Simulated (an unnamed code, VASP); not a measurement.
# SiCl in two plane-wave programs, part 3 of 3

One calculation is typed for both programs; each brings its own data sets. How far apart do they land? The cell is taken from a series of runs on this material, whose earlier steps may have relaxed, scaled, displaced or heated it; both programs get it as it stands.

VASP 6.6.1 and the unnamed code.

So far: The starting structure; the unnamed code: zone-centre phonons, PBEsol; VASP: zone-centre phonons, PBEsol.

### 3. VASP: zone-centre phonons, PBEsol (continued)

Level of this step: PBEsol; plane waves and PAW (Cl, Si) (VASP).

Numbers of over 12 decimals in the logs are rounded to 6 here.

From OUTCAR (step 3):

```text
ion  position               nearest neighbor table
   1  0.000  0.000  0.194-   3 2.07
   2  0.333  0.667  0.339-   4 2.07
   3  0.000  0.000  0.256-   1 2.07   4 2.37   4 2.37   4 2.37
   4  0.333  0.667  0.277-   2 2.07   3 2.37   3 2.37   3 2.37

  LATTYP: Found a hexagonal cell.
 ALAT       =     3.9021010445
 C/A-ratio  =     8.6229246632

 Subroutine GETGRP returns: Found 12 space group operations
 (whereof  6 operations were pure point group operations)

The static configuration has the point symmetry C_3v.
 The point group associated with its full space group is D_3d.

 Found     12 irreducible k-points:

   k-points           NKPTS =     12   k-points in BZ     NKDIM =     12   number of bands    NBANDS=     17

   dimension x,y,z NGX =    28 NGY =   28 NGZ =  250
   dimension x,y,z NGXF=    56 NGYF=   56 NGZF=  500

   ENCUT  =  500.0 eV  36.75 Ry    6.06 a.u.   7.11  7.11 61.35*2*pi/ulx,y,z

   NELECT =      22.0000    total number of electrons

 k-points in reciprocal lattice and weights: Automatic mesh
   0.00000000  0.00000000  0.00000000       0.012
   0.11111111  0.00000000  0.00000000       0.074
   0.22222222  0.00000000  0.00000000       0.074
   0.33333333  0.00000000  0.00000000       0.074
   0.44444444  0.00000000  0.00000000       0.074
   0.11111111  0.11111111  0.00000000       0.074
   0.22222222  0.11111111  0.00000000       0.148
   0.33333333  0.11111111  0.00000000       0.148
   0.44444444  0.11111111  0.00000000       0.074
   0.22222222  0.22222222  0.00000000       0.074
   0.33333333  0.22222222  0.00000000       0.148
   0.33333333  0.33333333  0.00000000       0.025

 dipolmoment           0.000000      0.000000     -0.000001 electrons x Angstroem

 average (electrostatic) potential at core
       1 -99.5958       2 -99.5958       3 -92.9034       4 -92.9034

  Total       -0.0003341     -0.0003341     -0.1196491     -0.0000000     -0.0000000      0.0000000
  in kB       -0.0012063     -0.0012063     -0.4320551     -0.0000000     -0.0000000      0.0000000
  external PRESSURE =      -0.1448226 kB  Pullay stress =       0.0000000 kB

  energy-cutoff  :      500.00
  volume of cell :      443.69
      direct lattice vectors                 reciprocal lattice vectors
     3.902101045 -0.000002934  0.000000000     0.256272306  0.147958628  0.000000000
    -1.951047981  3.379320100  0.000000000     0.000000222  0.295917642  0.000000000
     0.000000000  0.000000000 33.647523335     0.000000000  0.000000000  0.029719869

 POSITION                                       TOTAL-FORCE (eV/Angst)
 -----------------------------------------------------------------------------------
      0.00000      0.00000      6.53119        -0.000000      0.000000      0.023261
      0.00000      2.25288     11.39256         0.000000     -0.000000     -0.023261
      0.00000      0.00000      8.59953         0.000000      0.000000     -0.036341
      0.00000      2.25288      9.32422         0.000000     -0.000000      0.036341
 -----------------------------------------------------------------------------------
    total drift:                                0.000000     -0.000000     -0.000057

 Eigenvectors and eigenvalues of the dynamical matrix
 ----------------------------------------------------

   1 f  =   18.121273 THz   113.859314 2PiTHz  604.460594 cm-1    74.943528 meV
             X         Y         Z           dx          dy          dz
      0.000000  0.000000  6.531194    -0.000000   -0.000000   -0.584494
      0.000002  2.252879 11.392556     0.000000    0.000000   -0.584494
      0.000000  0.000000  8.599532     0.000000    0.000000    0.397954
      0.000002  2.252879  9.324218    -0.000000   -0.000000    0.397954

   2 f  =   17.358561 THz   109.067058 2PiTHz  579.019284 cm-1    71.789209 meV
             X         Y         Z           dx          dy          dz
      0.000000  0.000000  6.531194    -0.000000   -0.000000   -0.368165
      0.000002  2.252879 11.392556     0.000000    0.000000    0.368165
      0.000000  0.000000  8.599532     0.000000    0.000000    0.603700
      0.000002  2.252879  9.324218    -0.000000   -0.000000   -0.603700

   3 f  =   15.636641 THz    98.247913 2PiTHz  521.582203 cm-1    64.667922 meV
             X         Y         Z           dx          dy          dz
      0.000000  0.000000  6.531194    -0.043070   -0.001420    0.000000
      0.000002  2.252879 11.392556     0.043070    0.001420    0.000000
      0.000000  0.000000  8.599532     0.705409    0.023250   -0.000000
      0.000002  2.252879  9.324218    -0.705409   -0.023250    0.000000

   4 f  =   15.636641 THz    98.247913 2PiTHz  521.582203 cm-1    64.667922 meV
             X         Y         Z           dx          dy          dz
      0.000000  0.000000  6.531194    -0.001420    0.043070   -0.000000
      0.000002  2.252879 11.392556     0.001420   -0.043070   -0.000000
      0.000000  0.000000  8.599532     0.023250   -0.705409    0.000000
      0.000002  2.252879  9.324218    -0.023250    0.705409   -0.000000

   5 f  =    7.532712 THz    47.329425 2PiTHz  251.264224 cm-1    31.152779 meV
             X         Y         Z           dx          dy          dz
      0.000000  0.000000  6.531194     0.000000    0.000000   -0.603700
      0.000002  2.252879 11.392556    -0.000000   -0.000000    0.603700
      0.000000  0.000000  8.599532    -0.000000   -0.000000   -0.368165
      0.000002  2.252879  9.324218    -0.000000   -0.000000    0.368165

   6 f  =    2.346045 THz    14.740636 2PiTHz   78.255639 cm-1     9.702458 meV
             X         Y         Z           dx          dy          dz
      0.000000  0.000000  6.531194    -0.705409   -0.023249    0.000000
      0.000002  2.252879 11.392556     0.705409    0.023249    0.000000
      0.000000  0.000000  8.599532    -0.043070   -0.001420   -0.000000
      0.000002  2.252879  9.324218     0.043070    0.001420    0.000000

   7 f  =    2.346045 THz    14.740636 2PiTHz   78.255639 cm-1     9.702458 meV
             X         Y         Z           dx          dy          dz
      0.000000  0.000000  6.531194    -0.023249    0.705409   -0.000000
      0.000002  2.252879 11.392556     0.023249   -0.705409    0.000000
      0.000000  0.000000  8.599532    -0.001420    0.043070    0.000000
      0.000002  2.252879  9.324218     0.001420   -0.043070    0.000000

   8 f  =    1.607688 THz    10.101402 2PiTHz   53.626700 cm-1     6.648860 meV
             X         Y         Z           dx          dy          dz
      0.000000  0.000000  6.531194     0.477822    0.015699   -0.000000
      0.000002  2.252879 11.392556     0.477822    0.015699   -0.000000
      0.000000  0.000000  8.599532    -0.520718   -0.017108   -0.000000
      0.000002  2.252879  9.324218    -0.520718   -0.017108   -0.000000

   9 f  =    1.607688 THz    10.101402 2PiTHz   53.626700 cm-1     6.648860 meV
             X         Y         Z           dx          dy          dz
      0.000000  0.000000  6.531194     0.015699   -0.477822   -0.000000
      0.000002  2.252879 11.392556     0.015699   -0.477822   -0.000000
      0.000000  0.000000  8.599532    -0.017108    0.520718   -0.000000
      0.000002  2.252879  9.324218    -0.017108    0.520718   -0.000000

  10 f/i=    0.024405 THz     0.153341 2PiTHz    0.814061 cm-1     0.100931 meV
             X         Y         Z           dx          dy          dz
      0.000000  0.000000  6.531194     0.507126   -0.119428    0.000000
      0.000002  2.252879 11.392556     0.507126   -0.119428    0.000000
      0.000000  0.000000  8.599532     0.465350   -0.109589    0.000000
      0.000002  2.252879  9.324218     0.465350   -0.109589    0.000000

  11 f/i=    0.024405 THz     0.153341 2PiTHz    0.814061 cm-1     0.100931 meV
             X         Y         Z           dx          dy          dz
      0.000000  0.000000  6.531194     0.119428    0.507126   -0.000000
      0.000002  2.252879 11.392556     0.119428    0.507126    0.000000
      0.000000  0.000000  8.599532     0.109589    0.465350   -0.000000
      0.000002  2.252879  9.324218     0.109589    0.465350   -0.000000

  12 f/i=    4.545186 THz    28.558249 2PiTHz  151.611101 cm-1    18.797372 meV
             X         Y         Z           dx          dy          dz
      0.000000  0.000000  6.531194    -0.000000   -0.000000    0.397954
      0.000002  2.252879 11.392556    -0.000000    0.000000    0.397954
      0.000000  0.000000  8.599532    -0.000000    0.000000    0.584494
      0.000002  2.252879  9.324218    -0.000000    0.000000    0.584494

 ELASTIC MODULI CONTR FROM IONIC RELAXATION (kBar)
 Direction    XX          YY          ZZ          XY          YZ          ZX
 --------------------------------------------------------------------------------
 XX         -33.4629      3.4130    -13.1064     -0.0000     16.4234      0.0000
 YY           3.4130    -33.4629    -13.1064     -0.0000    -16.4234     -0.0000
 ZZ         -13.1064    -13.1064   -608.7385     -0.0000     -0.0000     -0.0000
 XY          -0.0000     -0.0000     -0.0000    -18.4380     -0.0000     18.0175
 YZ          16.4234    -16.4234     -0.0000     -0.0000    -35.5773     -0.0000
 ZX           0.0000     -0.0000     -0.0000     18.0175     -0.0000    -42.2859
 --------------------------------------------------------------------------------

 vacuum level on the upper side and lower side of the slab         1.840         1.840
```

The gap is read on the k-mesh alone, so it is an upper bound where the band edges lie off the mesh. Energies printed during the response cycles are not total energies of the cell. The PAW data sets were made with PBE, which is usual practice but a small mismatch for other functionals.

### 4. Side by side

Known differences besides the potentials themselves: fixed occupations in the unnamed code, narrow Gaussian smearing in VASP; the unnamed code cuts the interaction across the vacuum, VASP repeats the sheet with a dipole correction (LDIPOL); VASP's run holds the zone centre alone; the cutoff is 420 eV in the unnamed code and 500 eV in VASP; the unnamed code makes its cores anew for this functional, VASP keeps those of its PBE data sets. Total energies have different zeros and are not compared.

Both answers:

```csv
quantity,unnamed code,VASP,difference
frequency 1 of the sorted lists (cm⁻¹),0.0,-151.6,+151.6
```

That frequency is where the two lists differ most. Here are all the zone-centre modes by rising frequency (cm⁻¹; imaginary ones negative). Three are rigid translations and should lie at zero:

```csv
program,modes
unnamed code,"0.0, 0.0, 0.0, 50.6, 50.6, 76.5, 76.5, 250.8, 521.1, 521.1, 559.8, 580.8"
VASP,"-151.6, -0.8, -0.8, 53.6, 53.6, 78.3, 78.3, 251.3, 521.6, 521.6, 579.0, 604.5"
```

Not compared: the zone-centre modes one by one (VASP has an acoustic mode far from zero). Where the cell holds vacuum, a pressure given here is an average over it and none of the material.

### 5. Summary of results

```json
{
 "difference in frequency 1 of the sorted lists (zone-centre phonons, PBEsol)": "152 cm⁻¹"
}
```

What this shows: The difference in frequency 1 of the sorted lists is 152 cm⁻¹ (zone-centre phonons, PBEsol). What causes the difference of the zone-centre phonons, PBEsol pair stays open here. How closely two codes agree says nothing of how well the functional describes the real material.

### Rerun: the dipole correction in a response run

The input of VASP's phonon run of SiCl at PBEsol combines linear response (IBRION = 8) with the dipole correction (LDIPOL). VASP doesn't warn of that, but in this version the combination can spoil the modes that move atoms along the normal. The modes show it: a free slab can be moved in any direction at no cost, so three of them must be zero, yet only two lie within 10 cm⁻¹ of zero.

The rerun leaves the dipole correction out. Changes to INCAR:

```diff
-LDIPOL = .TRUE.
-IDIPOL = 3
-DIPOL = 0.5 0.5 0.266
-LVHAR = .TRUE.
```

VASP rounds the bands to 20 for these ranks. Before and after:

| run | LDIPOL |
| --- | --- |
| first run | on |
| rerun | off |
| finite displacements | on |

The modes in cm⁻¹, with imaginary ones negative and each column sorted, so that a row need not be the same vibration throughout:

| no. | first run | rerun | finite displacements | unnamed code, unchanged |
| --- | --- | --- | --- | --- |
| 1 | -151.6 | -0.8 | -0.5 | 0.0 |
| 2 | -0.8 | -0.8 | -0.5 | 0.0 |
| 3 | -0.8 | -0.1 | 0.0 | 0.0 |
| 4 | 53.6 | 53.6 | 53.7 | 50.6 |
| 5 | 53.6 | 53.6 | 53.7 | 50.6 |
| 6 | 78.3 | 78.3 | 78.0 | 76.5 |
| 7 | 78.3 | 78.3 | 78.0 | 76.5 |
| 8 | 251.3 | 251.4 | 251.2 | 250.8 |
| 9 | 521.6 | 521.6 | 521.4 | 521.1 |
| 10 | 521.6 | 521.6 | 521.4 | 521.1 |
| 11 | 579.0 | 557.9 | 558.3 | 559.8 |
| 12 | 604.5 | 579.0 | 579.1 | 580.8 |

Finite displacements (IBRION = 6) are an independent check, and do work with the dipole correction. Row by row, the rerun and that check differ by at most 0.5 cm⁻¹. The first run was on 2 MPI ranks of Intel Xeon Platinum 8259CL at 2.50GHz (Skylake/Cascade Lake), shared host. The new runs used another build of VASP 6.6.1, on 8 MPI ranks of AMD EPYC (Zen 4) in a virtual machine, shared host.

Row by row, the first run and the rerun differ most at no. 1 (-151.6 against -0.8 cm⁻¹), no. 11 (579.0 against 557.9 cm⁻¹) and no. 12 (604.5 against 579.0 cm⁻¹). Row by row, the rerun and the unnamed code differ by at most 3.1 cm⁻¹. These values supersede the first ones. Other numbers and conclusions above still rest on the first settings, and may be off too.

[Lines on the potential files, build, host, timing and source positions are cut from VASP's logs without a mark.]

[Logs are printed without paths, hosts, clocks, repeated set-up lines and the standing remarks that a program may print on its own settings, such as how far it seeks lower states.]

[Hosts, paths, dates, database ids (printed as entryN), source tags and the programs' standing remarks are cut or masked in the printed files.]

[VASP runs that did not converge can be left out without a line of their own.]
